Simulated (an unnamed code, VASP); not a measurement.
# AlPt2 (Pt-Al-Pt stack, (100) layers) in two plane-wave programs, part 2 of 2

Wanted: the spread between two codes on one cell, functional and k mesh. Of the first pair: The structure shown is the start of the unnamed-code relaxation below; VASP solves that cell, so the two are compared at the walk's first step.

VASP 6.6.1 and the unnamed code.

So far. Step 4 (Differences): The forces differ by 1.6 meV/Å r.m.s., which is 0.1 % of the r.m.s. force of 1.227 eV/Å (both taken over all components). Where the cell holds vacuum, a pressure given here is an average over it and none of the material.

## 5. The unnamed code: relaxation, PBEsol

Level of this step: the unnamed code beside VASP: Kohn-Sham DFT, plane waves, PBEsol (unnamed code).

The two programs are compared at the cell with which this relaxation starts, whose forces are those of its first step.

The structure compared here is the start of the unnamed-code relaxation; VASP solves that cell, so the two are compared at the walk's first step.

Input file input.yaml:

```yaml
crystal:
  lattice:
    - [2.7680269972, 0.0, 0.0]
    - [0.0, 2.7680269972, 0.0]
    - [0.0, 0.0, 31.9000003]
  atoms:
    - { symbol: Pt, position: [0.0, 0.0, 0.1843988802] }
    - { symbol: Al, position: [0.5, 0.5, 0.2358934147] }
    - { symbol: Pt, position: [0.0, 0.0, 0.2873879492] }
  periodic: [true, true, false]
kpoints:
  mp_grid: { grid: [10, 10, 1] }
hamiltonian:
  xc: pbesol
  pseudopotentials: { kind: paw, paw: { folder: soft_1 }, xc_functional: pbe }
scf:
  occupations: { method: gaussian, width: 0.1 }
output:
  forces: true
  stress: true
  eigenvalues: true
relax:
  adjacent_minimum: "off"
  f_tol: 0.005
  max_steps: 80
  cell: { stress_2d_tol: 0.02 }
```

On the command line:

```console
$ dft run input.yaml --threads 4 --pin off --max-ram 12288MiB --backend cpu --events-out ev --progress --plain --runs-dir out
```

Numbers of over 12 decimals in the logs are rounded to 6 here.

The log of the run:

```text
[...]
Crystal: 3 atoms, lattice volume = 244.417 Å³
Basis set: ecut = 420 eV, 4871 PW (Γ), exchange–correlation on 40×40×432 points (8 copies of the dense FFT grid, shifted against one another)
Bands: 24, of which v1, the nominal top of the filled ones, is band 20 counted from 1 (19 counted from 0)
Symmetry: 16 space group operations
[...]
k-points: 21 of 100
[...]
k-point 20: bands = [... 16 lower, -4.3062, -4.2938, -3.4885, -3.4885, -1.0182, -0.7115, -0.7115, -0.6519]
--- Relaxed structure (3 steps of the walk, 3 accepted, 1 SCFs on fresh bases) ---
[...]
cell:  # Å, volume = 242.4262 Å³
    - [2.756731, 0.0, 0.0]
    - [0.0, 2.756731, 0.0]
    - [0.0, 0.0, 31.9000003]
  atoms:
    - { symbol: Pt, position: [0, 0, 0.183927] }
    - { symbol: Al, position: [0.5, 0.5, 0.235893] }
    - { symbol: Pt, position: [0, 0, 0.287860] }
[key lines of the parts left out:]
SCF converged after 7 iterations
Free energy (F): -25296.326210 eV
Fermi energy:    -5.275397 eV
P = ½ c Tr σ = -0.0082 N/m
```

The job ended after 12 s (4 threads of Arm Neoverse V1, shared host; peak memory 0.57 GiB).

## 6. VASP: single point, PBEsol, start cell, pair 2

The same cell, functional, mesh and smearing now go to VASP, with its own data sets.

Input file INCAR:

```
SYSTEM = AlPt2
PREC = Accurate
ENCUT = 400
EDIFF = 1E-06
NELM = 120
ISMEAR = 0
SIGMA = 0.1
LREAL = .FALSE.
ALGO = Normal
GGA = PS
NBANDS = 17
LASPH = .TRUE.
LORBIT = 11
LWAVE = .FALSE.
LCHARG = .FALSE.
ISIF = 2
LDIPOL = .TRUE.
IDIPOL = 3
DIPOL = 0.5 0.5 0.236
LVHAR = .TRUE.
GGA_COMPAT = .FALSE.
NELMDL = -8
KPAR = 2
```

Input file POSCAR:

```
AlPt2
1.0
    2.7680270000      0.0000000000      0.0000000000
    0.0000000000      2.7680270000      0.0000000000
    0.0000000000      0.0000000000     31.9000000000
Pt Al
2 1
Direct
    0.9999998194      0.9999998194      0.1843988714
    0.9999998194      0.9999998194      0.2873879623
    0.4999998194      0.4999998194      0.2358934169
```

Input file KPOINTS:

```
Automatic mesh
0
Gamma
10 10 1
0 0 0
```

Potentials, in the order of the species: Pt and Al (PBE family, release 64).

On the command line:

```console
$ mpirun -np 2 vasp_std
```

The log of the run:

```text
[banner, memory and clock lines left out]
running    2 mpi-ranks, on    1 nodes
[...]
[... a notice as in an earlier step ...]

 LDA part: xc-table for (Slater+PW92), standard interpolation
 POSCAR, INCAR and KPOINTS ok, starting setup
[...]
entering main loop
       N       E                     dE             d eps       ncg     rms          rms(c)
DAV:   1     0.149560186163E+03    0.14956E+03   -0.69640E+03   714   0.796E+02
DAV:   2    -0.118154399456E+02   -0.16138E+03   -0.15244E+03  1123   0.174E+02
DAV:   3    -0.205995830277E+02   -0.87841E+01   -0.86089E+01   840   0.502E+01
DAV:   4    -0.207260382629E+02   -0.12646E+00   -0.12634E+00  1142   0.641E+00
[...]
DAV:  22    -0.190395237222E+02   -0.37020E-05   -0.86669E-08   648   0.743E-04    0.310E-04
DAV:  23    -0.190395251870E+02   -0.14647E-05   -0.30863E-08   580   0.426E-04    0.706E-05
DAV:  24    -0.190395254775E+02   -0.29049E-06   -0.45241E-09   612   0.230E-04
   1 F= -.19039525E+02 E0= -.19036607E+02  d E =-.583664E-02
```

Parts of OUTCAR (step 6):

```text
  Total       -0.3214807     -0.3214807      0.3406207      0.0000000     -0.0000000      0.0000000
  in kB       -2.1073378     -2.1073378      2.2328021      0.0000000     -0.0000000      0.0000000
  external PRESSURE =      -0.6606245 kB  Pullay stress =       0.0000000 kB

 POSITION                                       TOTAL-FORCE (eV/Angst)
 -----------------------------------------------------------------------------------
      2.76803      2.76803      5.88232         0.000000      0.000000     -0.111363
      2.76803      2.76803      9.16768         0.000000      0.000000      0.111363
      1.38401      1.38401      7.52500         0.000000      0.000000      0.000000
 -----------------------------------------------------------------------------------
    total drift:                                0.000223      0.000223      0.000007

  FREE ENERGIE OF THE ION-ELECTRON SYSTEM (eV)
  ---------------------------------------------------
  free  energy   TOTEN  =       -19.0395254775 eV

  energy  without entropy=      -19.0336888412  energy(sigma->0) =      -19.03660716

[... 3 further parts left out ...]
[key lines of the parts left out:]
E-fermi :  -2.5146
```

The run ends at a pressure of -0.07 GPa, with forces up to 0.11 eV/Å.

## 7. Side by side

What differs besides the data sets and the points named for the pairs above, as far as they apply: the data sets hold 39 valence electrons in the unnamed code (on its PAW soft_1 files) and 23 in VASP. Total energies have different zeros and are not compared.

Forces (eV/Å; atoms numbered as in POSCAR):

```tsv
atom	unnamed code x, y, z	VASP x, y, z
Pt1	0.000, 0.000, -0.091	0.000, 0.000, -0.111
Pt2	0.000, 0.000, 0.091	0.000, 0.000, 0.111
Al3	0.000, 0.000, 0.000	0.000, 0.000, 0.000
```

The forces differ by 9.6 meV/Å r.m.s., which is 18.3 % of the r.m.s. force of 0.052 eV/Å (both taken over all components). Where the cell holds vacuum, a pressure given here is an average over it and none of the material.

## 8. VASP: zone-centre phonons, PBEsol

Second derivatives magnify differences that forces hide, and they need a tight electronic threshold.

INCAR, as its differences from that of step 6:

```diff
@@ -2,7 +2,7 @@
 PREC = Accurate
-ENCUT = 400
-EDIFF = 1E-06
+ENCUT = 500
+EDIFF = 1E-08
 NELM = 120
-ISMEAR = 0
-SIGMA = 0.1
+ISMEAR = 1
+SIGMA = 0.2
 LREAL = .FALSE.
@@ -20,2 +20,3 @@
 LVHAR = .TRUE.
+IBRION = 8
 GGA_COMPAT = .FALSE.
```

Input file POSCAR:

```
AlPt2
1.0
    2.7434642420      0.0000000000      0.0000000000
    0.0000000000      2.7434642420      0.0000000000
    0.0000000000      0.0000000000     31.9000003000
Pt Al
2 1
Direct
    0.0000000000      0.0000000000      0.1833965240
    0.0000000000      0.0000000000      0.2883903054
    0.5000000000      0.5000000000      0.2358934147
```

Input file KPOINTS:

```
Automatic mesh
0
Gamma
6 6 1
0 0 0
```

On the command line:

```console
$ mpirun -np 2 vasp_std
```

The log of the run:

```text
[... set-up lines as in an earlier step ...]
 entering main loop
       N       E                     dE             d eps       ncg     rms          rms(c)
DAV:   1     0.158308847525E+03    0.15831E+03   -0.76674E+03   340   0.940E+02
DAV:   2    -0.110337945878E+02   -0.16934E+03   -0.15944E+03   517   0.186E+02
DAV:   3    -0.207924768210E+02   -0.97587E+01   -0.96645E+01   452   0.545E+01
DAV:   4    -0.209182541752E+02   -0.12578E+00   -0.12540E+00   499   0.666E+00
[...]
DAV:  27    -0.191648205325E+02   -0.53475E-07   -0.23076E-10   304   0.610E-05    0.130E-05
DAV:  28    -0.191648205476E+02   -0.15084E-07   -0.56991E-11   283   0.342E-05    0.217E-06
DAV:  29    -0.191648205498E+02   -0.22246E-08    0.12488E-11   259   0.209E-05
   1 F= -.19164821E+02 E0= -.19163278E+02  d E =-.462856E-02
 Linear response reoptimize wavefunctions to high precision
DAV:   1    -0.191648205506E+02   -0.78558E-09    0.24758E-11   277   0.142E-05
DAV:   2    -0.191648205506E+02   -0.36380E-10    0.41230E-11   247   0.919E-06
 Linear response DOF=           4
 Linear response progress:
[...]
RMM:   9    -0.485926948430E-02   -0.61653E-07    0.20323E-10   894   0.772E-05    0.168E-05
RMM:  10    -0.485929766548E-02   -0.28181E-07   -0.15261E-09   908   0.370E-05    0.187E-06
RMM:  11    -0.485929970157E-02   -0.20361E-08    0.19970E-10   934   0.959E-06    0.140E-06
 first order change of Fermi-energy   0.83988E-04
 force on displaced ion       3 direction 1 :  -5.729   0.000   0.000
 Linear response progress:
  Degree of freedom:   4/  4
       N       E                     dE             d eps       ncg     rms          rms(c)
RMM:   1    -0.247348105355E-01   -0.24735E-01   -0.94925E-03   840   0.818E-01
RMM:   2    -0.233214033219E-01    0.14134E-02   -0.62428E-04   550   0.173E-01    0.276E-01
RMM:   3    -0.273708913813E-01   -0.40495E-02   -0.32631E-02   651   0.791E-01    0.511E-01
RMM:   4    -0.179291168173E-01    0.94418E-02   -0.10173E-02   601   0.459E-01    0.108E-01
[...]
RMM:  19    -0.176483934287E-01    0.34627E-07   -0.48913E-08   505   0.815E-06    0.109E-06
RMM:  20    -0.176483798842E-01    0.13545E-07   -0.26344E-08   516   0.619E-06    0.347E-07
RMM:  21    -0.176483781697E-01    0.17145E-08   -0.32092E-08   423   0.242E-06    0.181E-07
 first order change of Fermi-energy   0.26081E-01
 force on displaced ion       3 direction 3 :   0.000  -0.000  -9.884
 Linear response finished
```

From OUTCAR (step 8):

```text
  Total        0.3268081      0.3268081     -0.5892897      0.0000000      0.0000000      0.0000000
  in kB        2.1807915      2.1807915     -3.9323314      0.0000000      0.0000000      0.0000000
  external PRESSURE =       0.1430839 kB  Pullay stress =       0.0000000 kB

 POSITION                                       TOTAL-FORCE (eV/Angst)
 -----------------------------------------------------------------------------------
      0.00000      0.00000      5.85035         0.000000     -0.000000      0.169257
      0.00000      0.00000      9.19965        -0.000000      0.000000     -0.169257
      1.37173      1.37173      7.52500        -0.000000     -0.000000     -0.000000
 -----------------------------------------------------------------------------------
    total drift:                                0.000000      0.000000     -0.000043

[... 2 further parts left out ...]
```

Energies printed during the response cycles are not total energies of the cell.

## 9. The unnamed code: zone-centre phonons, PBEsol

The same cell, functional, mesh and smearing now go to the unnamed code, which takes its cutoff from its data sets.

The cell is taken from a series of runs on this material, whose earlier steps may have relaxed, scaled, displaced or heated it; both programs get it as it stands.

Input file input.yaml:

```yaml
crystal:
  lattice:
    - [2.743464242, 0.0, 0.0]
    - [0.0, 2.743464242, 0.0]
    - [0.0, 0.0, 31.9000003]
  atoms:
    - { symbol: Pt, position: [0.0, 0.0, 0.183396524] }
    - { symbol: Al, position: [0.5, 0.5, 0.2358934147] }
    - { symbol: Pt, position: [0.0, 0.0, 0.2883903054] }
  periodic: [true, true, false]
kpoints:
  mp_grid: { grid: [6, 6, 1] }
hamiltonian:
  xc: pbesol
  pseudopotentials: { kind: paw, paw: { folder: soft_1 }, xc_functional: pbe }
scf:
  occupations: { method: methfessel_paxton, width: 0.2 }
output:
  eigenvalues: true
phonons:
  method: dfpt
  qmesh: [2, 2, 1]
  temperatures: { t_max: 1000, t_step: 50 }
  qpath:
    path: [[0.0, 0.0, 0.0], [0.0, 0.5, 0.0], [0.5, 0.5, 0.0], [0.0, 0.0, 0.0]]
    npoints: 10
```

On the command line:

```console
$ dft run input.yaml --threads 4 --pin off --max-ram 12288MiB --backend cpu --events-out ev --progress --plain --runs-dir out
```

The log of the run:

```text
[...]
largest difference from the sums on the solved wave vectors: F 1.24e-1 eV, S 1.84e-4 and C_V 5.98e-5 eV/K
  zero-point energy: 0.105707 eV/cell   skipped modes (ω ≤ 0): 8, of them read as no rigid motion or as one in doubt: 5 (4.959e-2 modes/cell left out, lowest -14.41 cm⁻¹)   left out of the sums: 6.20e-3 of the cell's modes: C_V's classical limit lies that fraction below 3 k_B per atom; for a crystal, a wire or a layer, F and S can be off by more, and a phonons.interpolated_qmesh denser along its periods is the remedy for the sampling
[key lines of the parts left out:]
SCF converged after 11 iterations
Free energy (F): -25296.446818 eV
Fermi energy:    -5.276075 eV
```

Elapsed: 66 s, on 4 threads of Arm Neoverse V1, shared host; peak memory 0.85 GiB.

## 10. Differences

What differs besides the data sets and the points named for the pairs above, as far as they apply: VASP's run holds the zone centre alone; the data sets hold 39 valence electrons in the unnamed code (on its PAW soft_1 files) and 23 in VASP; the cutoff is 420 eV in the unnamed code and 500 eV in VASP. Total energies have different zeros and are not compared.

The two programs side by side:

```tsv
quantity	unnamed code	VASP	difference
frequency 1 of the sorted lists (cm⁻¹)	0.0	-154.6	+154.6
```

That frequency is where the two lists differ most. Here are all the zone-centre modes by rising frequency (cm⁻¹; imaginary ones negative). Three are rigid translations and should lie at zero:

```tsv
program	modes
unnamed code	0.0, 0.0, 0.0, 51.9, 51.9, 124.9, 246.3, 246.3, 411.9
VASP	-154.6, 0.0, 0.0, 52.5, 52.5, 125.7, 248.5, 248.5, 404.0
```

Not compared: the zone-centre modes one by one (VASP has an acoustic mode far from zero). Where the cell holds vacuum, a pressure given here is an average over it and none of the material.

## 11. Other set-ups

Further runs change the set-up of one program: the unnamed code's method, potentials or start, or VASP's data sets, cutoff or form of LDA. The table gives that difference for each run.

```tsv
run	frequency 1 of the sorted lists (cm⁻¹)
as above	155
VASP with the data sets Pt_sv_GW and Al	578
```

## 12. What came out

```yaml
r_m_s_force_difference_single_point_pbesol_start_cell_pair_1: 0.13 % of the r.m.s. force
r_m_s_force_difference_single_point_pbesol_start_cell_pair_2: 9.6 meV/Å
difference_in_frequency_1_of_the_sorted_lists_zone_centre_phonons_pbesol: 155 cm⁻¹
```

In words: The r.m.s. force difference is 9.6 meV/Å (single point, PBEsol, start cell, pair 2), within the 12 meV/Å picked in this series as the mark of a large difference. The data sets hold unlike numbers of valence electrons (39 in the unnamed code and 23 in VASP), so part of the differences may come from the potentials. Zone-centre phonons, PBEsol, VASP with the data sets Pt_sv_GW and Al: the difference in frequency 1 of the sorted lists goes from 155 to 578 cm⁻¹. 4 further pairs of this series are not shown here. Such differences can come from data sets, numerical settings and the points named under the comparisons, not from the functional's error against experiment.

## Going back: the dipole correction in a response run

The input of VASP's phonon run in step 8 combines linear response (IBRION = 8) with the dipole correction (LDIPOL). VASP doesn't warn of that, but in this version the combination can spoil the modes that move atoms along the normal. The modes show it: a free slab can be moved in any direction at no cost, so three of them must be zero, yet only two lie within 10 cm⁻¹ of zero.

The rerun leaves the dipole correction out. Changes to INCAR:

```diff
-LDIPOL = .TRUE.
-IDIPOL = 3
-DIPOL = 0.5 0.5 0.236
-LVHAR = .TRUE.
-KPAR = 2
+KPAR = 4
```

KPAR shares the k points among the ranks. The runs side by side:

| run | LDIPOL |
| --- | --- |
| first run | on |
| rerun | off |
| finite displacements | on |

The modes in cm⁻¹, with imaginary ones negative and each column sorted, so that a row need not be the same vibration throughout:

| no. | first run | rerun | finite displacements | unnamed code, unchanged |
| --- | --- | --- | --- | --- |
| 1 | -154.6 | 0.0 | -0.2 | 0.0 |
| 2 | 0.0 | 0.0 | 0.0 | 0.0 |
| 3 | 0.0 | 0.0 | 0.0 | 0.0 |
| 4 | 52.5 | 52.5 | 52.6 | 51.9 |
| 5 | 52.5 | 52.5 | 52.6 | 51.9 |
| 6 | 125.7 | 125.8 | 125.7 | 124.9 |
| 7 | 248.5 | 248.5 | 248.5 | 246.3 |
| 8 | 248.5 | 248.5 | 248.5 | 246.3 |
| 9 | 404.0 | 415.4 | 412.6 | 411.9 |

Finite displacements (IBRION = 6) are an independent check, and do work with the dipole correction. Row by row, the rerun and that check differ by at most 2.8 cm⁻¹. The first run was on 2 MPI ranks of Intel Xeon Platinum 8375C at 2.90GHz (Ice Lake), shared host. The new runs used another build of VASP 6.6.1, on 4 MPI ranks of AMD EPYC (Zen 3) in a virtual machine, shared host.

The same test was made on these other runs of the study (modes are numbered from the lowest):

| run | quantity | first | rerun |
| --- | --- | --- | --- |
| PBEsol phonon run, Pt_sv_GW + Al | mode 1 (cm⁻¹) | -577.6 | 0.0 |
|  | mode 9 (cm⁻¹) | 684.0 | 416.4 |

The run with the data sets Pt_sv_GW and Al had the dipole correction on too, so the difference in frequency given for it above doesn't measure what the data sets change. Row by row, its rerun and the unnamed code differ by at most 4.5 cm⁻¹.

Row by row, the first run and the rerun differ most at no. 1 (-154.6 against 0.0 cm⁻¹) and no. 9 (404.0 against 415.4 cm⁻¹). Row by row, the rerun and the unnamed code differ by at most 3.5 cm⁻¹. These values supersede the first ones. Other numbers and conclusions that rest on the first run may be off too.

[Lines on the potential files, build, host, timing and source positions are cut from VASP's logs without a mark.]

[Logs are printed without paths, hosts, clocks, repeated set-up lines and the standing remarks that a program may print on its own settings, such as how far it seeks lower states.]

[Hosts, paths, dates, database ids (printed as entryN), source tags and the programs' standing remarks are cut or masked in the printed files.]

[VASP runs that did not converge can be left out without a line of their own.]
